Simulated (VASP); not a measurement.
# Si3BTe2 (P4mm) in VASP: further runs, part 2 of 2

VASP 6.6.1. Earlier steps stand in the parts before.

### 3 Relaxation of cell and atoms, PBE

This run uses another cell than the first one, of 21.16 Å³/atom.

File INCAR:

```
SYSTEM = Si3BTe2
PREC = Accurate
ENCUT = 600
EDIFF = 1E-6
ISMEAR = 0
SIGMA = 0.1
LREAL = .FALSE.
LASPH = .TRUE.
NELM = 80
ALGO = Normal
ISIF = 3
LWAVE = .FALSE.
LCHARG = .FALSE.
GGA = PE
IBRION = 2
NSW = 90
EDIFFG = -0.04
```

File KPOINTS:

```
regular mesh
0
G
  6 6 2
  0 0 0
```

File POSCAR:

```
Si3BTe2
1.0
    3.5302676800      0.0000000000      0.0000000000
    0.0000000000      3.5302676800      0.0000000000
    0.0000000000      0.0000000000     10.1894723200
Si B Te
3 1 2
Direct
    0.0000000000      0.0000000000      0.6746923900
    0.0000000000      0.0000000000      0.3274696500
    0.5000000000      0.5000000000      0.8249817500
    0.5000000000      0.5000000000      0.1713354600
    0.0000000000      0.0000000000      0.9999432600
    0.5000000000      0.5000000000      0.5015775000
```

Potentials or basis: VASP PAW PBE potentials, release 64 (Si, B, Te).

Launch:

```sh
$ cat potpaw_PBE.64/Si/POTCAR potpaw_PBE.64/B/POTCAR potpaw_PBE.64/Te/POTCAR > POTCAR
$ mpirun -np 1 vasp_std > vasp.out
```

Wall time 32 min (1 thread of Oxide Virtual Turin-like, shared host); peak memory 0.26 GiB.

It converged, with:

```
Free energy                           : -25.7466 eV
Relaxed volume                        : 20.15 Å³/atom
Relaxed cell                          : a = 3.292 Å, b = 3.292 Å, c = 11.156 Å, α = 90.00°, β = 90.00°, γ = 90.00°
Space group after relaxing (to 0.1 Å) : P4mm (No. 99)
Energy gained by relaxing             : 525.8 meV/atom
Ionic steps                           : 38
Pressure after relaxing               : -0.1 GPa
Largest force after relaxing          : 0.034 eV/Å
Band gap on the k mesh                : zero (an odd number of electrons rules out a gap without spin polarisation)
```

Forces in eV/Å, atoms in the order of the input:
```
Si   0.000  0.000  0.034
Si   0.000  0.000 -0.008
Si   0.000  0.000 -0.017
B    0.000  0.000  0.000
Te   0.000  0.000  0.001
Te   0.000  0.000 -0.010
```

Stress tensor (GPa, compression positive):
```
-0.14  0.00  0.00
 0.00 -0.14  0.00
 0.00  0.00  0.05
```

The path:
```
step  energy change (eV)  largest force (eV/Å)  pressure (GPa)  volume (Å³)
   1              0.0000                0.8387           -6.81       126.99
   2             -0.5575                1.2720           -1.19       111.16
   3             -0.5950                1.4548            1.47       106.93
   4             -0.8806                1.5100            2.57       104.44
   5             -1.2081                1.4285            6.74        99.97
   6             -1.4518                1.0305            4.20       102.90
   7             -1.6375                1.2495            1.67       107.73
   8             -1.6445                1.6021            1.22       108.97
   9             -1.7574                1.0707           -0.55       111.45
  10             -1.8296                1.1683           -2.43       114.90
  11             -1.8455                1.2953           -4.96       121.92
  12             -1.8660                1.2482           -3.81       118.26
  13             -1.9749                1.2963           -3.31       117.73
  14             -2.2765                1.3808           -1.58       116.15
  15             -2.6679                0.8955            3.28       112.97
  16             -2.8343                0.8037            1.66       115.64
  17             -2.8687                0.9163            0.83       117.56
  18             -2.9064                0.7720            0.06       118.70
  19             -2.9539                0.3481           -1.81       121.97
  20             -2.9813                0.3266           -0.97       120.69
  21             -2.9908                0.2926           -0.07       119.46
  22             -3.0003                0.2482            0.14       119.19
  23             -3.0136                0.2404            0.79       118.44
  24             -3.0217                0.2645            0.49       118.96
  25             -3.0352                0.3208           -0.33       120.51
  26             -3.0358                0.3326           -0.55       120.97
  27             -3.0434                0.3373           -0.56       121.11
  28             -3.0640                0.3742           -0.62       121.53
  29             -3.0831                0.5771           -0.84       122.38
  30             -3.0952                0.5459           -0.77       122.23
  31             -3.1204                0.4587           -0.56       121.78
  32             -3.1099                0.6253           -0.22       120.84
  33             -3.1271                0.3959           -0.45       121.46
  34             -3.1403                0.2903           -0.30       121.18
  35             -3.1520                0.1593            0.08       120.56
  36             -3.1520                0.1556            0.10       120.53
  37             -3.1534                0.1197            0.06       120.62
  38             -3.1551                0.0338           -0.08       120.88
```

Final structure:
```
Si B Te
1.0
     3.29171    0.00000    0.00000
     0.00000    3.29171    0.00000
     0.00000    0.00000   11.15634
Si B Te
3 1 2
Direct
  0.00000 0.00000 0.76725
  0.00000 0.00000 0.24952
  0.50000 0.50000 0.72473
  0.50000 0.50000 0.27027
  0.00000 0.00000 0.00943
  0.50000 0.50000 0.47881
```

Levels at points of the mesh, in eV from the Fermi level:
```
           k point  band 10  band 11  band 12  band 13  band 14  band 15  band 16  band 17
(0.00, 0.00, 0.00)    -0.89    -0.89     1.07     1.07     1.11     1.56     1.99     1.99
(0.50, 0.00, 0.00)    -3.73     0.54     0.74     0.82     1.54     1.84     2.53     3.04
(0.50, 0.50, 0.00)    -4.85    -3.84    -3.84    -2.63    -2.63    -2.06    -1.77     1.03
(0.00, 0.00, 0.50)    -1.02     0.23     1.05     1.37     1.37     1.38     1.68     1.68
(0.50, 0.00, 0.50)    -2.98    -0.43    -0.35     0.82     1.54     1.84     2.52     3.16
(0.50, 0.50, 0.50)    -4.83    -3.49    -3.49    -2.96    -2.96    -2.18    -1.85     1.67
```

Caveat: the highest band isn't always empty, so the run may have too few bands; spin-orbit coupling is left out, which moves the levels of the heavy elements; an odd number of electrons without spin polarisation forces a metal; a magnetic or distorted state may lie lower.

### 4 Relaxation of cell and atoms, PBE

This run uses another cell than the first one, of 20.60 Å³/atom.

File INCAR:

```
SYSTEM = Si3BTe2
  PREC = Accurate
  ENCUT = 600
  EDIFF = 1E-6
  ISMEAR = 0
  SIGMA = 0.1
  LREAL = .False.
  LASPH = .True.
  NELM = 80
  ALGO = Fast
  ISIF = 3
  LWAVE = .False.
  LCHARG = .False.
  GGA = PE
  IBRION = 2
  NSW = 100
  EDIFFG = -0.01
```

File KPOINTS:

```
regular mesh
0
Gamma
  12 12 4
  0 0 0
```

File POSCAR:

```
Si3BTe2
1.0
    3.1217777188      0.0000000000      0.0000000000
    0.0000000000      3.1217777188      0.0000000000
    0.0000000000      0.0000000000     12.6797877206
Si B Te
3 1 2
Direct
    0.0000000000      0.0000000000      0.7003292011
    0.0000000000      0.0000000000      0.2447502158
    0.5000000000      0.5000000000      0.7871409341
    0.5000000000      0.5000000000      0.2773791067
    0.0000000000      0.0000000000      0.0365357334
    0.5000000000      0.5000000000      0.4538648189
```

Launch:

```sh
$ cat potpaw_PBE.64/Si/POTCAR potpaw_PBE.64/B/POTCAR potpaw_PBE.64/Te/POTCAR > POTCAR
$ mpirun -np 1 vasp_std > vasp.out
```

It took 33 min on 1 thread of Oxide Virtual Turin-like, shared host; peak memory 0.43 GiB.

Results (log left out):

```
Free energy                           : -26.0360 eV
Relaxed volume                        : 20.72 Å³/atom
Relaxed cell                          : a = 3.134 Å, b = 3.134 Å, c = 12.657 Å, α = 90.00°, β = 90.00°, γ = 90.00°
Space group after relaxing (to 0.1 Å) : P4mm (No. 99)
Energy gained by relaxing             : 0.5 meV/atom
Ionic steps                           : 12
Pressure after relaxing               : 0.0 GPa
Largest force after relaxing          : 0.007 eV/Å
```

Forces on the atoms (eV/Å):
```
Si   0.000  0.000  0.004
Si   0.000  0.000 -0.007
Si   0.000  0.000  0.004
B    0.000  0.000  0.002
Te   0.000  0.000 -0.004
Te   0.000  0.000  0.001
```

Step by step:
```tsv
step	energy change (eV)	largest force (eV/Å)	pressure (GPa)	volume (Å³)
1	0.0000	0.1349	0.41	123.57
2	-0.0017	0.0583	-0.21	124.52
3	-0.0018	0.0484	-0.11	124.34
4	-0.0022	0.0387	-0.04	124.23
5	-0.0024	0.0318	0.00	124.17
6	-0.0024	0.0468	0.07	124.06
7	-0.0025	0.0285	0.03	124.14
8	-0.0026	0.0244	0.02	124.18
9	-0.0028	0.0146	-0.02	124.31
10	-0.0028	0.0165	-0.03	124.37
11	-0.0028	0.0119	0.07	124.23
12	-0.0029	0.0073	0.03	124.30
```

Final structure:
```xyz
6
Lattice="3.1337 0.0000 0.0000 0.0000 3.1337 0.0000 0.0000 0.0000 12.6572" Properties=species:S:1:pos:R:3 pbc="T T T"
Si    0.0000    0.0000    8.8820
Si    0.0000    3.1337    3.0920
Si    1.5669    1.5669    9.9523
B     1.5669    1.5669    3.5019
Te    0.0000    3.1337    0.4600
Te    1.5669    1.5669    5.7549
```

Levels at points of the mesh, in eV from the Fermi level:
| k point | band 11 | band 12 | band 13 | band 14 | band 15 | band 16 |
| --- | --- | --- | --- | --- | --- | --- |
| (0.00, 0.00, 0.00) | 0.52 | 1.36 | 1.90 | 1.90 | 2.24 | 2.58 |
| (0.50, 0.00, 0.00) | -1.31 | -1.24 | 1.47 | 1.99 | 2.51 | 3.20 |
| (0.50, 0.50, 0.00) | -4.06 | -4.06 | -3.07 | -3.07 | -1.17 | -1.12 |
| (0.00, 0.00, 0.50) | 0.51 | 0.51 | 1.94 | 1.94 | 2.54 | 2.54 |
| (0.50, 0.00, 0.50) | -1.73 | -1.68 | 1.47 | 2.77 | 3.20 | 3.39 |
| (0.50, 0.50, 0.50) | -3.99 | -3.99 | -3.13 | -3.13 | -1.22 | -1.16 |

Caveat: the highest band isn't always empty, so the run may have too few bands; spin-orbit coupling is left out, which moves the levels of the heavy elements.

### 5 The runs side by side

```tsv
task	cell	k mesh	cutoff (eV)	gap on the mesh (eV)	pressure (GPa)	relaxed volume (Å³/atom)	largest force (eV/Å)
single point	a = 3.132, b = 3.132, c = 12.668 Å, 6 atoms, atomic positions A	12 × 12 × 4	520	none	0.0	-	0.03
relaxation of cell and atoms	relaxed from a = 3.530, b = 3.530, c = 10.189 Å, 6 atoms, atomic positions B	6 × 6 × 2	600	none	-0.1	20.15	0.03
relaxation of cell and atoms	relaxed from a = 3.122, b = 3.122, c = 12.680 Å, 6 atoms, atomic positions C	12 × 12 × 4	600	-	0.0	20.72	0.01
```

Alike in all rows: level PBE; potentials or basis VASP PAW PBE potentials, release 64 (Si, B, Te); no spin polarisation; smearing gaussian 0.1 eV.

Caveats: spin-orbit coupling is left out, which moves the levels of the heavy elements; an odd number of electrons without spin polarisation forces a metal (at least some runs); a magnetic or distorted state may lie lower (at least some runs); the highest band isn't always empty, so the run may have too few bands (at least some runs).

Absolute energies hang on the potentials; compare differences alone.

A closer look at the VASP input:

The output of one of the VASP runs behind these results (Si3BTe2, PBE, 12×12×4 mesh) holds a warning:

```
Your highest band is occupied at some k-points! Unless you are
performing a calculation for an insulator or semiconductor, without
unoccupied bands, you have included TOO FEW BANDS!! Please increase
the parameter NBANDS in file INCAR to ensure that the highest band
is unoccupied at all k-points. It is always recommended to include
a few unoccupied bands to accelerate the convergence of
molecular-dynamics runs (even for insulators or semiconductors),
since the presence of unoccupied bands improves wavefunction
prediction and helps to suppress 'band-crossings'.
```

With 17 bands the highest one wasn't always empty. A run without an empty band can't tell whether further states should be occupied, and if they should, its results are off.

The run was repeated with this line in the INCAR, and nothing else changed:

```
NBANDS = 24
```

The warning no longer appears.

|  | first run | second run |
| --- | --- | --- |
| energy per atom, σ → 0 (eV) | -4.3382 | -4.3382 |
| relaxed volume per atom (Å³) | 20.72 | 20.69 |
| relaxed length of the first cell vector (Å) | 3.134 | 3.131 |
| relaxed length of the third cell vector (Å) | 12.657 | 12.660 |

Here the values hardly move, which could only be known by checking.

Both runs used VASP 6.6.1, the later one in a build with local bug fixes. The second took 16 min on one core of an Intel Xeon 6975P-C, on a shared host.
